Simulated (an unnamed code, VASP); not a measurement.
# BAs: VASP beside the unnamed code

Wanted: the spread between two codes on one cell, functional and k mesh. The cell is taken from a series of runs on this material, whose earlier steps may have relaxed, scaled, displaced or heated it; both programs get it as it stands.

Method: plane waves, with VASP 6.6.1 beside it; LDA, in the unnamed code.

### 1. The starting structure

The structure is cubic, space group F-43m (No. 216). Conventional cell: a = 4.732 Å, b = 4.732 Å, c = 4.732 Å, α = 90.00°, β = 90.00°, γ = 90.00°. Nearest to B lie 4 As at 2.05 Å. Nearest to As lie 4 B at 2.05 Å. Farther neighbours are not listed.

### 2. VASP: zone-centre phonons, LDA

Second derivatives magnify differences that forces hide, and they need a tight electronic threshold.

Lines of VASP's logs that name or quote its potential files are left out.

The input, INCAR:

```
SYSTEM = BAs
PREC = Accurate
ENCUT = 500
EDIFF = 1E-08
NELM = 120
ISMEAR = 0
SIGMA = 0.01
LREAL = .FALSE.
ALGO = Normal
GGA = PW92
NBANDS = 10
LORBIT = 11
LWAVE = .FALSE.
LCHARG = .FALSE.
ISIF = 2
IBRION = 8
LEPSILON = .TRUE.
LASPH = .TRUE.
GGA_COMPAT = .FALSE.
EFERMI = MIDGAP
```

The input, POSCAR:

```
BAs
1.0
    0.0000000000      2.3660417783      2.3660417783
    2.3660417783      0.0000000000      2.3660417783
    2.3660417783      2.3660417783      0.0000000000
B As
1 1
Direct
    0.0000000000      0.0000000000      0.0000000000
    0.2500000000      0.2500000000      0.2500000000
```

The input, KPOINTS:

```
Automatic mesh
0
Gamma
6 6 6
0 0 0
```

PAW data sets: B and As (LDA family, release 64).

On the command line:

```
mpirun -np 1 vasp_std
```

Numbers of over 12 decimals in the logs are rounded to 6 here.

The program printed:

```text
[banner, memory and clock lines left out]
running    1 mpi-ranks, on    1 nodes
 distrk:  each k-point on    1 cores,    1 groups
 distr:  one band on    1 cores,    1 groups

 POSCAR found type information on POSCAR B As
 POSCAR found :  2 types and       2 ions
|                                                                             |
|               ----> ADVICE to this user running VASP <----                  |
|                                                                             |
|     You enforced a specific xc type in the INCAR file but a different       |
|     [... a line on the potential file left out ...]
|     I HOPE YOU KNOW WHAT YOU ARE DOING!                                     |
|                                                                             |

 LDA part: xc-table for (Slater(with rela. corr.)+PW92), standard interpolation
 POSCAR, INCAR and KPOINTS ok, starting setup
 FFT: planning ... GRIDC
 FFT: planning ... GRID_SOFT
 FFT: planning ... GRID
 WAVECAR not read
 entering main loop
       N       E                     dE             d eps       ncg     rms          rms(c)
DAV:   1     0.862746504208E+01    0.86275E+01   -0.36807E+03   320   0.680E+02
DAV:   2    -0.131701179080E+02   -0.21798E+02   -0.20658E+02   432   0.107E+02
DAV:   3    -0.136981861551E+02   -0.52807E+00   -0.52663E+00   386   0.164E+01
DAV:   4    -0.136994368186E+02   -0.12507E-02   -0.12506E-02   376   0.842E-01
DAV:   5    -0.136994388802E+02   -0.20615E-05   -0.20615E-05   380   0.360E-02    0.523E+00
DAV:   6    -0.130107951562E+02    0.68864E+00   -0.18567E+00   340   0.599E+00    0.247E+00
DAV:   7    -0.129221223711E+02    0.88673E-01   -0.22048E-01   376   0.251E+00    0.904E-01
DAV:   8    -0.129082956752E+02    0.13827E-01   -0.25897E-02   346   0.897E-01    0.105E-01
DAV:   9    -0.129083243034E+02   -0.28628E-04   -0.73212E-04   370   0.182E-01    0.602E-02
DAV:  10    -0.129083314535E+02   -0.71501E-05   -0.86715E-05   344   0.560E-02    0.140E-02
DAV:  11    -0.129083328594E+02   -0.14058E-05   -0.16981E-06   366   0.947E-03    0.130E-02
DAV:  12    -0.129083327084E+02    0.15092E-06   -0.73368E-07   352   0.387E-03    0.301E-03
DAV:  13    -0.129083327104E+02   -0.20077E-08   -0.29878E-08   370   0.123E-03
   1 F= -.12908333E+02 E0= -.12908333E+02  d E =0.000000E+00
 Linear response reoptimize wavefunctions to high precision
DAV:   1    -0.129083327098E+02    0.66785E-09   -0.54957E-09   354   0.344E-04
DAV:   2    -0.129083327098E+02    0.13699E-10   -0.12006E-10   212   0.924E-05
 Linear response G [H, r] |phi>, progress :
  Direction:   1
       N       E                     dE             d eps       ncg     rms
RMM:   1    -0.515297589854E+02   -0.51530E+02   -0.83487E+01   794   0.462E+01
RMM:   2    -0.388208293850E+02    0.12709E+02   -0.31038E+00   528   0.111E+01
RMM:   3    -0.388150145795E+02    0.58148E-02   -0.78158E-02   558   0.906E-01
RMM:   4    -0.388102465241E+02    0.47681E-02   -0.57954E-03   559   0.991E-02
RMM:   5    -0.388097441646E+02    0.50236E-03   -0.49587E-04   565   0.117E-02
RMM:   6    -0.388096999970E+02    0.44168E-04   -0.49091E-05   557   0.217E-03
RMM:   7    -0.388096954756E+02    0.45215E-05   -0.39772E-06   521   0.979E-04
RMM:   8    -0.388096949302E+02    0.54539E-06    0.50940E-07   505   0.849E-04
RMM:   9    -0.388096943937E+02    0.53652E-06    0.67066E-06   475   0.836E-04
RMM:  10    -0.388096922337E+02    0.21600E-05    0.49332E-05   431   0.837E-04
RMM:  11    -0.388096897552E+02    0.24785E-05    0.24172E-04   392   0.838E-04
 Linear response G [H, r] |phi>, progress :
  Direction:   2
       N       E                     dE             d eps       ncg     rms
RMM:   1    -0.501748413838E+02   -0.50175E+02   -0.11324E+02   790   0.439E+01
RMM:   2    -0.395035540761E+02    0.10671E+02   -0.19110E+00   525   0.951E+00
RMM:   3    -0.395221808496E+02   -0.18627E-01   -0.64927E-02   561   0.727E-01
RMM:   4    -0.395177348207E+02    0.44460E-02   -0.56987E-03   561   0.800E-02
RMM:   5    -0.395172325760E+02    0.50224E-03   -0.47396E-04   568   0.969E-03
RMM:   6    -0.395171892585E+02    0.43317E-04   -0.36816E-05   559   0.184E-03
RMM:   7    -0.395171849641E+02    0.42944E-05    0.71625E-06   515   0.837E-04
RMM:   8    -0.395171845293E+02    0.43479E-06    0.17417E-05   505   0.730E-04
RMM:   9    -0.395171842600E+02    0.26933E-06    0.52025E-05   471   0.719E-04
RMM:  10    -0.395171831601E+02    0.10999E-05    0.23563E-04   452   0.719E-04
RMM:  11    -0.395171804963E+02    0.26638E-05    0.83191E-04   405   0.721E-04
 Linear response G [H, r] |phi>, progress :
  Direction:   3
       N       E                     dE             d eps       ncg     rms
RMM:   1    -0.253306386364E+02   -0.25331E+02    0.11768E+02   730   0.425E+01
RMM:   2    -0.227439782176E+02    0.25867E+01   -0.23367E+00   519   0.949E+00
RMM:   3    -0.227402752624E+02    0.37030E-02   -0.25440E-02   543   0.853E-01
RMM:   4    -0.227401638127E+02    0.11145E-03   -0.21524E-04   567   0.948E-02
RMM:   5    -0.227401684243E+02   -0.46116E-05   -0.27826E-06   557   0.110E-02
RMM:   6    -0.227401686403E+02   -0.21596E-06    0.15278E-06   546   0.164E-03
RMM:   7    -0.227401686504E+02   -0.10180E-07    0.83559E-06   506   0.442E-04
RMM:   8    -0.227401689958E+02   -0.34532E-06   -0.70689E-07   466   0.305E-04
[...]
dielectric tensor                  component  3 :     1.590    -1.728     6.222
 Linear response to external field, progress :
  Direction:   1
       N       E                     dE             d eps       ncg     rms          rms(c)
RMM:   1    -0.749118670836E+00   -0.74912E+00   -0.35766E+00  2024   0.303E+00
RMM:   2    -0.767685255344E+00   -0.18567E-01   -0.88726E-03  1512   0.420E-01    0.130E+00
RMM:   3    -0.752140854142E+00    0.15544E-01   -0.64273E-03  1544   0.462E-01    0.748E-01
RMM:   4    -0.775550624201E+00   -0.23410E-01   -0.85113E-03  1503   0.550E-01    0.733E-02
RMM:   5    -0.778919264046E+00   -0.33686E-02   -0.13487E-04  1566   0.742E-02    0.899E-03
RMM:   6    -0.779044008778E+00   -0.12474E-03   -0.69182E-07  1583   0.683E-03    0.469E-03
RMM:   7    -0.779110739387E+00   -0.66731E-04   -0.21126E-07  1584   0.300E-03    0.297E-04
RMM:   8    -0.779119577196E+00   -0.88378E-05   -0.72285E-09  1607   0.235E-04    0.112E-04
RMM:   9    -0.779116398184E+00    0.31790E-05   -0.67834E-09  1430   0.106E-04    0.255E-05
RMM:  10    -0.779116657835E+00   -0.25965E-06   -0.50701E-08   944   0.331E-05    0.514E-06
 change of polarisation eV/A/(eV/A) component  1 :     1.470     0.523     0.226
 dielectric tensor                  component  1 :    11.038     3.571     1.541
 Linear response to external field, progress :
  Direction:   2
       N       E                     dE             d eps       ncg     rms          rms(c)
RMM:   1    -0.749125853377E+00   -0.74913E+00   -0.35767E+00  2024   0.303E+00
RMM:   2    -0.767681353459E+00   -0.18556E-01   -0.91151E-03  1511   0.420E-01    0.130E+00
RMM:   3    -0.752140475320E+00    0.15541E-01   -0.64648E-03  1545   0.463E-01    0.748E-01
RMM:   4    -0.775546542326E+00   -0.23406E-01   -0.85350E-03  1505   0.550E-01    0.733E-02
RMM:   5    -0.778920453655E+00   -0.33739E-02   -0.13436E-04  1566   0.741E-02    0.900E-03
RMM:   6    -0.779043951462E+00   -0.12350E-03   -0.62381E-07  1584   0.683E-03    0.467E-03
RMM:   7    -0.779110713635E+00   -0.66762E-04   -0.20035E-07  1586   0.300E-03    0.297E-04
RMM:   8    -0.779119599830E+00   -0.88862E-05    0.12990E-10  1601   0.235E-04    0.112E-04
RMM:   9    -0.779116392077E+00    0.32078E-05    0.40111E-09  1424   0.105E-04    0.248E-05
RMM:  10    -0.779116612965E+00   -0.22089E-06   -0.27473E-09   946   0.331E-05    0.428E-06
 change of polarisation eV/A/(eV/A) component  2 :     0.523     1.470     0.203
 dielectric tensor                  component  2 :     3.571    11.038     1.385
 Linear response to external field, progress :
  Direction:   3
       N       E                     dE             d eps       ncg     rms          rms(c)
RMM:   1    -0.749226012758E+00   -0.74923E+00   -0.35777E+00  2022   0.303E+00
RMM:   2    -0.767682419793E+00   -0.18456E-01   -0.89277E-03  1512   0.419E-01    0.130E+00
RMM:   3    -0.752140109072E+00    0.15542E-01   -0.64563E-03  1544   0.462E-01    0.748E-01
RMM:   4    -0.775547185104E+00   -0.23407E-01   -0.85316E-03  1503   0.550E-01    0.733E-02
RMM:   5    -0.778919905896E+00   -0.33727E-02   -0.13456E-04  1566   0.741E-02    0.901E-03
RMM:   6    -0.779043934788E+00   -0.12403E-03   -0.69794E-07  1584   0.683E-03    0.468E-03
RMM:   7    -0.779110725428E+00   -0.66791E-04   -0.21546E-07  1591   0.300E-03    0.297E-04
RMM:   8    -0.779119511072E+00   -0.87856E-05   -0.47089E-09  1602   0.234E-04    0.112E-04
RMM:   9    -0.779116354231E+00    0.31568E-05    0.28620E-09  1433   0.106E-04    0.255E-05
RMM:  10    -0.779116611796E+00   -0.25757E-06   -0.24261E-08   944   0.331E-05    0.521E-06
 change of polarisation eV/A/(eV/A) component  3 :     0.389     0.359     1.470
 dielectric tensor                  component  3 :     2.657     2.455    11.038
 Linear response DOF=           2
 Linear response progress:
  Degree of freedom:   1/  2
       N       E                     dE             d eps       ncg     rms          rms(c)
RMM:   1    -0.447259147436E-01   -0.44726E-01   -0.52634E-03  2132   0.109E+00
RMM:   2    -0.412338154710E-01    0.34921E-02   -0.15304E-03  1456   0.212E-01    0.104E-01
RMM:   3    -0.412506413103E-01   -0.16826E-04   -0.40795E-04  1495   0.702E-02    0.541E-02
RMM:   4    -0.415349535526E-01   -0.28431E-03   -0.29079E-04  1477   0.652E-02    0.750E-03
RMM:   5    -0.414998005442E-01    0.35153E-04   -0.17386E-05  1574   0.703E-03    0.746E-04
RMM:   6    -0.414964201011E-01    0.33804E-05   -0.14760E-06  1550   0.578E-04    0.276E-04
RMM:   7    -0.414955693065E-01    0.85079E-06   -0.54424E-07  1601   0.263E-04    0.499E-05
RMM:   8    -0.414955970110E-01   -0.27705E-07   -0.13927E-08  1602   0.595E-05    0.143E-05
RMM:   9    -0.414955536713E-01    0.43340E-07    0.44512E-08  1695   0.422E-05    0.172E-06
RMM:  10    -0.414955602957E-01   -0.66244E-08   -0.67710E-10  1522   0.346E-05    0.753E-07
 first order change of Fermi-energy  -0.23960E+01
 force on displaced ion       1 direction 1 : -17.356  -0.000  -0.000
 Born effective charge ion    1 direction 1 :  -0.760   0.000   0.000
 Linear response progress:
  Degree of freedom:   2/  2
       N       E                     dE             d eps       ncg     rms          rms(c)
RMM:   1    -0.406283434295E-01   -0.40628E-01    0.24067E-02  2174   0.115E+00
RMM:   2    -0.376197426690E-01    0.30086E-02    0.91535E-04  1469   0.211E-01    0.979E-02
RMM:   3    -0.376518879009E-01   -0.32145E-04    0.37190E-04  1557   0.265E-02    0.573E-02
RMM:   4    -0.376999933573E-01   -0.48105E-04    0.25976E-04  1515   0.299E-02    0.318E-03
RMM:   5    -0.377199681469E-01   -0.19975E-04    0.21113E-05  1581   0.250E-03    0.846E-04
RMM:   6    -0.377185318379E-01    0.14363E-05    0.22219E-07  1583   0.451E-04    0.133E-04
RMM:   7    -0.377180949402E-01    0.43690E-06   -0.47014E-07  1642   0.832E-05    0.485E-05
RMM:   8    -0.377180186120E-01    0.76328E-07   -0.70974E-08  1608   0.380E-05    0.138E-05
RMM:   9    -0.377180380188E-01   -0.19407E-07    0.10707E-07  1650   0.292E-05    0.622E-07
RMM:  10    -0.377180486405E-01   -0.10622E-07    0.10431E-07  1325   0.258E-05    0.277E-07
RMM:  11    -0.377180434350E-01    0.52055E-08    0.21994E-07  1124   0.258E-05    0.112E-07
RMM:  12    -0.377180419046E-01    0.15304E-08    0.24168E-07  1022   0.259E-05    0.252E-08
 first order change of Fermi-energy   0.23963E+01
 force on displaced ion       2 direction 1 : -17.365   0.000   0.000
 Born effective charge ion    2 direction 1 :   0.345   0.000   0.000
 Born effective charges drift removed
 Linear response finished
```

Parts of OUTCAR (step 2):

```text
ion  position               nearest neighbor table
   1  0.000  0.000  0.000-   2 2.05   2 2.05   2 2.05   2 2.05
   2  0.250  0.250  0.250-   1 2.05   1 2.05   1 2.05   1 2.05

  LATTYP: Found a face centered cubic cell.
 ALAT       =     4.7320835566

 Subroutine GETGRP returns: Found 24 space group operations
 (whereof 24 operations were pure point group operations)

The static configuration has the point symmetry T_d .

 Found     16 irreducible k-points:

   k-points           NKPTS =     16   k-points in BZ     NKDIM =     16   number of bands    NBANDS=     10

   dimension x,y,z NGX =    24 NGY =   24 NGZ =   24
   dimension x,y,z NGXF=    48 NGYF=   48 NGZF=   48

   ENCUT  =  500.0 eV  36.75 Ry    6.06 a.u.   6.10  6.10  6.10*2*pi/ulx,y,z

   NELECT =       8.0000    total number of electrons

 k-points in reciprocal lattice and weights: Automatic mesh
   0.00000000  0.00000000  0.00000000       0.005
   0.16666667  0.00000000  0.00000000       0.037
   0.33333333  0.00000000  0.00000000       0.037
   0.50000000  0.00000000  0.00000000       0.019
   0.16666667  0.16666667  0.00000000       0.028
   0.33333333  0.16666667  0.00000000       0.111
   0.50000000  0.16666667  0.00000000       0.111
  -0.33333333  0.16666667  0.00000000       0.111
  -0.16666667  0.16666667  0.00000000       0.056
[...]
-0.33333333  0.33333333  0.16666667       0.111
  -0.33333333  0.50000000  0.16666667       0.056

 average (electrostatic) potential at core
       1 -31.5776       2 -51.7004

  Total        0.1434635      0.1434635      0.1434635      0.0000000      0.0000000      0.0000000
  in kB        8.6767059      8.6767059      8.6767059      0.0000000      0.0000000      0.0000000
  external PRESSURE =       8.6767059 kB  Pullay stress =       0.0000000 kB

  energy-cutoff  :      500.00
  volume of cell :       26.49
      direct lattice vectors                 reciprocal lattice vectors
     0.000000000  2.366041778  2.366041778    -0.211323403  0.211323403  0.211323403
     2.366041778  0.000000000  2.366041778     0.211323403 -0.211323403  0.211323403
     2.366041778  2.366041778  0.000000000     0.211323403  0.211323403 -0.211323403

 POSITION                                       TOTAL-FORCE (eV/Angst)
 -----------------------------------------------------------------------------------
      0.00000      0.00000      0.00000        -0.000000     -0.000000     -0.000000
      1.18302      1.18302      1.18302         0.000000      0.000000      0.000000
 -----------------------------------------------------------------------------------
    total drift:                                0.000000      0.000000      0.000000

 MACROSCOPIC STATIC DIELECTRIC TENSOR (including local field effects in DFT)
 ------------------------------------------------------
          11.038123     0.000000     0.000000
          -0.000000    11.038123    -0.000000
           0.000000     0.000000    11.038123
 ------------------------------------------------------

 PIEZOELECTRIC TENSOR (including local field effects)  for field in x, y, z        (C/m^2)
          XX          YY          ZZ          XY          YZ          ZX
  --------------------------------------------------------------------------------
  x     0.00000    -0.00000     0.00000     0.00000     0.09941     0.00000
  y     0.00000     0.00000     0.00000     0.00000     0.00000     0.09941
  z     0.00000     0.00000     0.00000     0.09941     0.00000     0.00000

 BORN EFFECTIVE CHARGES (including local field effects) (in |e|, cummulative output)
 ---------------------------------------------------------------------------------
 ion    1
    1    -0.55578    -0.00000    -0.00000
    2    -0.00000    -0.55578    -0.00000
    3     0.00000     0.00000    -0.55578
 ion    2
    1     0.55578     0.00000     0.00000
    2     0.00000     0.55578     0.00000
    3    -0.00000    -0.00000     0.55578

 Eigenvectors and eigenvalues of the dynamical matrix
 ----------------------------------------------------

   1 f  =   21.189659 THz   133.138553 2PiTHz  706.810937 cm-1    87.633348 meV
             X         Y         Z           dx          dy          dz
      0.000000  0.000000  0.000000     0.934795    0.000000    0.000000
      1.183021  1.183021  1.183021    -0.355189    0.000000    0.000000

   2 f  =   21.189659 THz   133.138553 2PiTHz  706.810937 cm-1    87.633348 meV
             X         Y         Z           dx          dy          dz
      0.000000  0.000000  0.000000     0.000000   -0.934795   -0.000000
      1.183021  1.183021  1.183021     0.000000    0.355189    0.000000

   3 f  =   21.189659 THz   133.138553 2PiTHz  706.810937 cm-1    87.633348 meV
             X         Y         Z           dx          dy          dz
      0.000000  0.000000  0.000000    -0.000000   -0.000000    0.934795
      1.183021  1.183021  1.183021     0.000000   -0.000000   -0.355189

   4 f/i=    0.001865 THz     0.011715 2PiTHz    0.062194 cm-1     0.007711 meV
             X         Y         Z           dx          dy          dz
      0.000000  0.000000  0.000000     0.187741    0.301501    0.003160
      1.183021  1.183021  1.183021     0.494101    0.793496    0.008315

   5 f/i=    0.001865 THz     0.011715 2PiTHz    0.062194 cm-1     0.007711 meV
             X         Y         Z           dx          dy          dz
      0.000000  0.000000  0.000000     0.301495   -0.187762    0.002308
      1.183021  1.183021  1.183021     0.793482   -0.494156    0.006073

   6 f/i=    0.001865 THz     0.011715 2PiTHz    0.062194 cm-1     0.007711 meV
             X         Y         Z           dx          dy          dz
      0.000000  0.000000  0.000000    -0.003629   -0.001462    0.355167
      1.183021  1.183021  1.183021    -0.009551   -0.003848    0.934738

 MACROSCOPIC STATIC DIELECTRIC TENSOR IONIC CONTRIBUTION
 ------------------------------------------------------
           0.121538     0.000000    -0.000000
           0.000000     0.121538     0.000000
          -0.000000     0.000000     0.121538
 ------------------------------------------------------

 ELASTIC MODULI CONTR FROM IONIC RELAXATION (kBar)
 Direction    XX          YY          ZZ          XY          YZ          ZX
 --------------------------------------------------------------------------------
 XX          -0.0000      0.0000      0.0000     -0.0000      0.0000      0.0000
 YY           0.0000     -0.0000      0.0000     -0.0000     -0.0000     -0.0000
 ZZ           0.0000      0.0000     -0.0000      0.0000     -0.0000      0.0000
 XY          -0.0000     -0.0000      0.0000   -201.3796      0.0000      0.0000
 YZ           0.0000     -0.0000     -0.0000      0.0000   -201.3796      0.0000
 ZX           0.0000     -0.0000      0.0000      0.0000      0.0000   -201.3796
 --------------------------------------------------------------------------------

 PIEZOELECTRIC TENSOR IONIC CONTR  for field in x, y, z        (C/m^2)
          XX          YY          ZZ          XY          YZ          ZX
  --------------------------------------------------------------------------------
  x     0.00000    -0.00000    -0.00000    -0.00000    -0.14721    -0.00000
  y     0.00000    -0.00000     0.00000    -0.00000    -0.00000    -0.14721
  z    -0.00000    -0.00000     0.00000    -0.14721     0.00000     0.00000
```

### A fault in the set-up: too coarse a k mesh for the dielectric tensor

The dielectric tensor of VASP's phonon run in step 2 comes from a 6×6×6 mesh. It converges far more slowly with the k mesh than the energy does, because the transitions with the least energy weigh most and often lie in a small part of the zone. VASP doesn't warn of that, so only denser meshes can show it.

The rerun has a denser mesh (without the modes, to save time). Changes to INCAR:

```diff
-IBRION = 8
+KPAR = 4
```

KPOINTS:

```
Automatic mesh
0
Gamma
18 18 18
0 0 0
```

KPAR shares the k points among the ranks. The runs of the test:

| run | k mesh | ε∞ xx | Born charge xx of the first B (e) | Born charge xx of the first As (e) |
| --- | --- | --- | --- | --- |
| first run | 6×6×6 | 11.038 | -0.556 | 0.556 |
| the same again | 6×6×6 | 11.038 | -0.556 | 0.556 |
| test | 9×9×9 | 9.826 | -0.577 | 0.577 |
| test | 12×12×12 | 9.645 | -0.579 | 0.579 |
| rerun | 18×18×18 | 9.614 | -0.579 | 0.579 |

The last step of the series changes these results by at most 0.032 in ε∞ and 0.001 e, which is about how well the rerun is converged in this setting. The first run was on 1 MPI rank of Intel Xeon 6975P-C (Granite Rapids), shared host. The new runs used another build of VASP 6.6.1, on 4 MPI ranks of AMD EPYC (Zen 3) in a virtual machine, shared host.

ε∞ xx goes from 11.038 to 9.614 (-12.9 %). These values supersede the first ones. Other numbers and conclusions above still rest on the first settings, and may be off too.

(Continued in part 2 of 2.)

[Lines on the potential files, build, host, timing and source positions are cut from VASP's logs without a mark.]

[Logs are printed without paths, hosts, clocks, repeated set-up lines and the standing remarks that a program may print on its own settings, such as how far it seeks lower states.]

[Hosts, paths, dates, database ids (printed as entryN), source tags and the programs' standing remarks are cut or masked in the printed files.]
